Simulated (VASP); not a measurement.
# MgO2 (Pa-3) in VASP: a series of runs

MgO2 is run at these levels: PBEsol; tasks: single point.

Program: VASP 6.6.1. These are calculated values, not measurements. Logs are shortened: lines on timing, memory, paths and dates and some standing lists are left out, and cuts for length are marked.

## 1. The cell of the first run

It takes space group Pa-3 (No. 205, cubic). The conventional cell has a = 4.841 Å, b = 4.841 Å, c = 4.841 Å, α = 90.00°, β = 90.00°, γ = 90.00°. Within 3.0 Å of Mg (site symmetry -3) lie 12 O at 2.08 to 2.91 Å. Within 2.0 Å of O (site symmetry 3) lie 1 O at 1.48 Å.

## 2. Single point, PBEsol

INCAR

```
PREC     = Accurate       # precision mode
ENCUT    = 600            # plane-wave cutoff, eV
EDIFF    = 1E-6           # SCF threshold, eV
ISMEAR   = 0              # smearing method
SIGMA    = 0.02           # smearing width, eV
LREAL    = False          # projectors in reciprocal space
LASPH    = True           # aspherical terms in the spheres
NELM     = 120            # most SCF steps
ALGO     = Normal         # electronic algorithm
ISIF     = 2              # what is computed and relaxed
LWAVE    = False          # write WAVECAR
LCHARG   = False          # write CHGCAR
GGA      = PS             # functional
NBANDS   = 56             # bands
GGA_COMPAT= False
```

KPOINTS

```
Automatic mesh
0
Gamma
  6 6 6
```

POSCAR

```
MgO2
1.0
    4.8408307519      0.0000000000      0.0000000000
    0.0000000000      4.8408307519      0.0000000000
    0.0000000000      0.0000000000      4.8408307519
Mg O
4 8
Direct
    0.0000000000      0.5000000000      0.5000000000
    0.5000000000      0.5000000000      0.0000000000
    0.5000000000      0.0000000000      0.5000000000
    0.0000000000      0.0000000000      0.0000000000
    0.4116319358      0.0883680642      0.9116319358
    0.0883680642      0.9116319358      0.4116319358
    0.9116319358      0.4116319358      0.0883680642
    0.5883680642      0.5883680642      0.5883680642
    0.4116319358      0.4116319358      0.4116319358
    0.0883680642      0.5883680642      0.9116319358
    0.9116319358      0.0883680642      0.5883680642
    0.5883680642      0.9116319358      0.0883680642
```

Potentials or basis: VASP PAW PBE potentials, release 64 (Mg_sv, O).

Command:

```sh
> cat potpaw_PBE.64/Mg_sv/POTCAR potpaw_PBE.64/O/POTCAR > POTCAR
> mpirun -np 1 vasp_std > vasp.out
```

OUTCAR:

```text
PREC = Accurate
   ENCUT = 600
   EDIFF = 1E-6
   ISMEAR = 0
   LREAL = False
   LASPH = True
   NELM = 120
   ISIF = 2
   GGA = PS

 ion  position               nearest neighbor table
   1  0.000  0.500  0.500-   6 2.08   7 2.08   8 2.08   9 2.08  10 2.08  11 2.08
   2  0.500  0.500  0.000-   5 2.08   7 2.08   8 2.08   9 2.08  10 2.08  12 2.08
   3  0.500  0.000  0.500-   5 2.08   6 2.08   8 2.08   9 2.08  11 2.08  12 2.08
   4  0.000  0.000  0.000-   5 2.08   6 2.08   7 2.08  10 2.08  11 2.08  12 2.08
   5  0.412  0.088  0.912-  12 1.48   3 2.08   4 2.08   2 2.08
   6  0.088  0.912  0.412-  11 1.48   3 2.08   4 2.08   1 2.08
   7  0.912  0.412  0.088-  10 1.48   2 2.08   4 2.08   1 2.08
   8  0.588  0.588  0.588-   9 1.48   2 2.08   3 2.08   1 2.08
   9  0.412  0.412  0.412-   8 1.48   2 2.08   3 2.08   1 2.08
  10  0.088  0.588  0.912-   7 1.48   2 2.08   4 2.08   1 2.08
  11  0.912  0.088  0.588-   6 1.48   3 2.08   4 2.08   1 2.08
  12  0.588  0.912  0.088-   5 1.48   3 2.08   4 2.08   2 2.08

  LATTYP: Found a simple cubic cell.
 ALAT       =     4.8408307519

  Lattice vectors:

 A1 = (   4.8408307519,   0.0000000000,   0.0000000000)
 A2 = (   0.0000000000,   4.8408307519,   0.0000000000)
 A3 = (   0.0000000000,   0.0000000000,   4.8408307519)

Analysis of symmetry for initial positions (statically):
=====================================================================
 Subroutine PRICEL returns:
 Original cell was already a primitive cell.

 Routine SETGRP: Setting up the symmetry group for a
 simple cubic supercell.

 Subroutine GETGRP returns: Found 24 space group operations
 (whereof  6 operations were pure point group operations)
 out of a pool of 48 trial point group operations.

The static configuration has the point symmetry S_6 .
 The point group associated with its full space group is T_h .

Analysis of symmetry for dynamics (positions and initial velocities):
=====================================================================
 Subroutine PRICEL returns:
 Original cell was already a primitive cell.

 Routine SETGRP: Setting up the symmetry group for a
 simple cubic supercell.

 Subroutine GETGRP returns: Found 24 space group operations
 (whereof  6 operations were pure point group operations)
 out of a pool of 48 trial point group operations.

The dynamic configuration has the point symmetry S_6 .
 The point group associated with its full space group is T_h .

 Subroutine INISYM returns: Found 24 space group operations
 (whereof  6 operations are pure point group operations),
 and found     1 'primitive' translations

----------------------------------------------------------------------------------------

                                     Primitive cell

  volume of cell :     113.4383

  direct lattice vectors                    reciprocal lattice vectors
     4.840830752  0.000000000  0.000000000     0.206576113  0.000000000  0.000000000
     0.000000000  4.840830752  0.000000000     0.000000000  0.206576113  0.000000000
     0.000000000  0.000000000  4.840830752     0.000000000  0.000000000  0.206576113

  length of vectors
     4.840830752  4.840830752  4.840830752     0.206576113  0.206576113  0.206576113

  position of ions in fractional coordinates (direct lattice)
     0.000000000  0.500000000  0.500000000
     0.500000000  0.500000000  0.000000000
     0.500000000  0.000000000  0.500000000
     0.000000000  0.000000000  0.000000000
     0.411631936  0.088368064  0.911631936
     0.088368064  0.911631936  0.411631936
     0.911631936  0.411631936  0.088368064
     0.588368064  0.588368064  0.588368064
     0.411631936  0.411631936  0.411631936
     0.088368064  0.588368064  0.911631936
     0.911631936  0.088368064  0.588368064
     0.588368064  0.911631936  0.088368064

  ion indices of the primitive-cell ions
   primitive index   ion index
                 1           1
                 2           2
                 3           3
                 4           4
                 5           5
                 6           6
                 7           7
                 8           8
                 9           9
                10          10
                11          11
                12          12

----------------------------------------------------------------------------------------

 KPOINTS: Automatic mesh

Automatic generation of k-mesh.
 Grid dimensions read from file:
 generate k-points for:    6    6    6

 Generating k-lattice:

  Cartesian coordinates                     Fractional coordinates (reciprocal lattice)
     0.034429352  0.000000000  0.000000000     0.166666667  0.000000000  0.000000000
     0.000000000  0.034429352  0.000000000     0.000000000  0.166666667  0.000000000
     0.000000000  0.000000000  0.034429352     0.000000000  0.000000000  0.166666667

  Length of vectors
     0.034429352  0.034429352  0.034429352

  Shift w.r.t. Gamma in fractional coordinates (k-lattice)
     0.000000000  0.000000000  0.000000000

 Subroutine IBZKPT returns following result:
 ===========================================

 Found     24 irreducible k-points:

 Following reciprocal coordinates:
            Coordinates               Weight
  0.000000  0.000000  0.000000      1.000000
  0.166667  0.000000  0.000000      6.000000
  0.333333  0.000000  0.000000      6.000000
  0.500000  0.000000  0.000000      3.000000
  0.166667  0.166667  0.000000     12.000000
  0.333333  0.166667  0.000000     12.000000
[... 16 lines left out ...]
  0.500000  0.500000  0.333333      6.000000
  0.500000  0.500000  0.500000      1.000000
   k-points           NKPTS =     24   k-points in BZ     NKDIM =     24   number of bands    NBANDS=     56
   number of dos      NEDOS =    301   number of ions     NIONS =     12
   total plane-waves  NPLWV =  64000
   dimension x,y,z NGX =    40 NGY =   40 NGZ =   40
   dimension x,y,z NGXF=    80 NGYF=   80 NGZF=   80
   ions per type =               4   8
   NGX,Y,Z   is equivalent  to a cutoff of  13.74, 13.74, 13.74 a.u.
   NGXF,Y,Z  is equivalent  to a cutoff of  27.47, 27.47, 27.47 a.u.
 SYSTEM =  unknown system
   PREC   = accura    normal or accurate (medium, high low for compatibility)
   ISTART =      0    job   : 0-new  1-cont  2-samecut
   ICHARG =      2    charge: 1-file 2-atom 10-const
   ISPIN  =      1    spin polarized calculation?
   LNONCOLLINEAR =      F non collinear calculations
   LSORBIT =      F    spin-orbit coupling
   LASPH  =      T    aspherical Exc in radial PAW
   ENCUT  =  600.0 eV  44.10 Ry    6.64 a.u.   9.67  9.67  9.67*2*pi/ulx,y,z
   NELM   =    120;   NELMIN=  2; NELMDL= -5     # of ELM steps
   EDIFF  = 0.1E-05   stopping-criterion for ELM
   LREAL  =      F    real-space projection
   EDIFFG = 0.1E-04   stopping-criterion for IOM
   NSW    =      0    number of steps for IOM
   IBRION =     -1    ionic relax: 0-MD 1-quasi-New 2-CG
   NFREE  =      0    steps in history (QN), initial steepest desc. (CG)
   ISIF   =      2    stress and relaxation
   ISYM   =      2    0-nonsym 1-usesym 2-fastsym
   POTIM  = 0.5000    time-step for ionic-motion
   TEBEG  =    0.0;   TEEND  =   0.0 temperature during run
   PSTRESS=    0.0 pullay stress
   NELECT =      88.0000    total number of electrons
   NUPDOWN=      -1.0000    fix difference up-down
   EMIN   =  10.00;   EMAX   =-10.00  energy-range for DOS
   EFERMI =   0.00;   METHOD = LEGACY
   ISMEAR =     0;   SIGMA  =   0.02  broadening in eV -4-tet -1-fermi 0-gaus
   EFERMI_NEDOS =   21; number of points for ismear=-14 and -15
   IALGO  =     38    algorithm
   IMIX   =      4    mixing-type and parameters
     AMIX     =   0.40;   BMIX     =  1.00
     AMIX_MAG =   1.60;   BMIX_MAG =  1.00
  volume/ion in A,a.u.               =       9.45        63.79
  Fermi-wavevector in a.u.,A,eV,Ry     =   1.504235  2.842593 30.786233  2.262724
  Thomas-Fermi vector in A             =   2.615242
   LORBIT       =      0    0 simple, 1 ext, 2 COOP (PROOUT), +10 PAW based schemes
   GGA     = PS    functional components
   LHFCALC =     F    Hartree Fock is set to
   AEXX    =    0.0000 exact exchange contribution
   IVDW    =     0    specifies the selected vdW correction
   LEPSILON=     F    determine dielectric tensor
   LRPA    =     F    only Hartree local field effects (RPA)
 non-spin polarized calculation
 Gauss-broadening in eV      SIGMA  =   0.02
  energy-cutoff  :      600.00
  volume of cell :      113.44
 maximum number of plane-waves:      3840
 NGX is ok and might be reduce to    40
   NGX = 19   NGY = 19   NGZ = 19

 number of electron      88.0000032 magnetization

 Free energy of the ion-electron system (eV)
  ---------------------------------------------------
  ext. energy  EPLUGINS =         0.00000000
  ---------------------------------------------------
  free energy    TOTEN  =       -69.73074482 eV

  energy without entropy =      -69.73074482  energy(sigma->0) =      -69.73074482

 E-fermi :   2.8260     XC(G=0): -11.2099

 val. band max:        2.6904749383   @ k =   0.0000   0.0000   0.0000
 cond. band min:       6.6418065886   @ k =   0.3333   0.1667   0.1667
 fundamental gap:      3.9513316503
 Fermi energy:         2.8260373823

 k-point     1 :       0.0000    0.0000    0.0000
  band No.  band energies     occupation
      1     -69.6598      2.00000
      2     -69.6578      2.00000
      3     -69.6578      2.00000
      4     -69.6578      2.00000
      5     -36.6374      2.00000
      6     -36.6374      2.00000
[... 48 lines left out ...]
     55      14.1712      0.00000
     56      14.9622      0.00000

 k-point     2 :       0.1667    0.0000    0.0000
  band No.  band energies     occupation
      1     -69.6596      2.00000
      2     -69.6580      2.00000
      3     -69.6579      2.00000
      4     -69.6579      2.00000
      5     -36.6366      2.00000
      6     -36.6366      2.00000
[... 48 lines left out ...]
     55      14.2196      0.00000
     56      14.9343      0.00000

 k-point     3 :       0.3333    0.0000    0.0000
  band No.  band energies     occupation
      1     -69.6593      2.00000
      2     -69.6582      2.00000
      3     -69.6578      2.00000
      4     -69.6578      2.00000
      5     -36.6343      2.00000
      6     -36.6343      2.00000
[... 1172 lines left out ...]
 k-point    23 :       0.5000    0.5000    0.3333
  band No.  band energies     occupation
      1     -69.6582      2.00000
      2     -69.6582      2.00000
      3     -69.6582      2.00000
      4     -69.6582      2.00000
      5     -36.6397      2.00000
      6     -36.6397      2.00000
[... 48 lines left out ...]
     55      13.9425      0.00000
     56      13.9425      0.00000

 k-point    24 :       0.5000    0.5000    0.5000
  band No.  band energies     occupation
      1     -69.6583      2.00000
      2     -69.6583      2.00000
      3     -69.6583      2.00000
      4     -69.6583      2.00000
      5     -36.6412      2.00000
      6     -36.6412      2.00000
[... 48 lines left out ...]
     55      13.8100      0.00000
     56      13.8100      0.00000

------------------------ aborting loop because EDIFF is reached ----------------------------------------

  FORCE on cell =-STRESS in cart. coord.  units (eV):
  Direction    XX          YY          ZZ          XY          YZ          ZX
  --------------------------------------------------------------------------------------
  -------------------------------------------------------------------------------------
  Total        0.1235439      0.1235439      0.1235439     -0.0000000      0.0000000     -0.0000000
  in kB        1.7449064      1.7449064      1.7449064     -0.0000000      0.0000000     -0.0000000
  external PRESSURE =       1.7449064 kB  Pullay stress =       0.0000000 kB

 VOLUME and BASIS-vectors are now :
 -----------------------------------------------------------------------------
  energy-cutoff  :      600.00
  volume of cell :      113.44
      direct lattice vectors                 reciprocal lattice vectors
     4.840830752  0.000000000  0.000000000     0.206576113  0.000000000  0.000000000
     0.000000000  4.840830752  0.000000000     0.000000000  0.206576113  0.000000000
     0.000000000  0.000000000  4.840830752     0.000000000  0.000000000  0.206576113

 POSITION                                       TOTAL-FORCE (eV/Angst)
 -----------------------------------------------------------------------------------
      0.00000      2.42042      2.42042         0.000000      0.000000     -0.000000
      2.42042      2.42042      0.00000         0.000000      0.000000     -0.000000
      2.42042      0.00000      2.42042         0.000000      0.000000     -0.000000
      0.00000      0.00000      0.00000         0.000000      0.000000     -0.000000
      1.99264      0.42777      4.41306        -0.089233      0.089233     -0.089233
      0.42777      4.41306      1.99264         0.089233     -0.089233     -0.089233
      4.41306      1.99264      0.42777        -0.089233     -0.089233      0.089233
      2.84819      2.84819      2.84819         0.089233      0.089233      0.089233
      1.99264      1.99264      1.99264        -0.089233     -0.089233     -0.089233
      0.42777      2.84819      4.41306         0.089233      0.089233     -0.089233
      4.41306      0.42777      2.84819        -0.089233      0.089233      0.089233
      2.84819      4.41306      0.42777         0.089233     -0.089233      0.089233
 -----------------------------------------------------------------------------------
    total drift:                                0.000000      0.000000      0.000000

  FREE ENERGIE OF THE ION-ELECTRON SYSTEM (eV)
  ---------------------------------------------------
  free  energy   TOTEN  =       -69.7307448246 eV

  energy  without entropy=      -69.7307448246  energy(sigma->0) =      -69.73074482
```

Wall time 91 s (1 thread of Intel Xeon Platinum 8559C (Emerald Rapids), shared host); peak memory 0.3 GiB.

What came out:

```
Free energy            : -69.7307 eV
Pressure               : 0.2 GPa
Largest force          : 0.155 eV/Å
Band gap on the k mesh : 3.95 eV (least direct gap 4.07 eV)
```

Forces on the atoms (eV/Å):
```
Mg   0.000  0.000  0.000
Mg   0.000  0.000  0.000
Mg   0.000  0.000  0.000
Mg   0.000  0.000  0.000
O   -0.089  0.089 -0.089
O    0.089 -0.089 -0.089
O   -0.089 -0.089  0.089
O    0.089  0.089  0.089
O   -0.089 -0.089 -0.089
O    0.089  0.089 -0.089
O   -0.089  0.089  0.089
O    0.089 -0.089  0.089
```

Caveat: the cutoff is under 1.25 times the usual one of these potentials, so pressure, stress and relaxed cells hold a basis-set (Pulay) error; the PAW data sets were made with another functional, which shifts forces and pressure a little. A k mesh can miss the band edges.

(Part 1 of 2 ends here.)

Checking the settings:

There is a fault in the input of the VASP run above. ENCUT = 600 eV leaves little margin over the default cutoff (ENMAX) of the Mg_sv potential. An incomplete basis shows most in the stress, where it acts as a false pressure (Pulay stress), and so also in a relaxed cell. The usual choice for stresses is about 1.3 times the largest ENMAX.

So the calculation was run again with this line in the INCAR, and nothing else changed:

```
ENCUT = 650
```

|  | first run | second run |
| --- | --- | --- |
| pressure (GPa) | 0.17 | -0.11 |
| gap on the k mesh (eV) | 3.95 | 3.95 |
| largest force on an atom, counting any that are held fixed (eV/Å) | 0.155 | 0.146 |

With the change the pressure falls by 0.28 GPa. As far as this setting goes, the second run's values are the better ones. The other settings and the input cell are as before, and weren't tested.

Both runs used VASP 6.6.1, the later one in a build with local bug fixes that don't change this comparison. The second took 87 s on one core of an Intel Xeon 6975P-C, on a shared host.
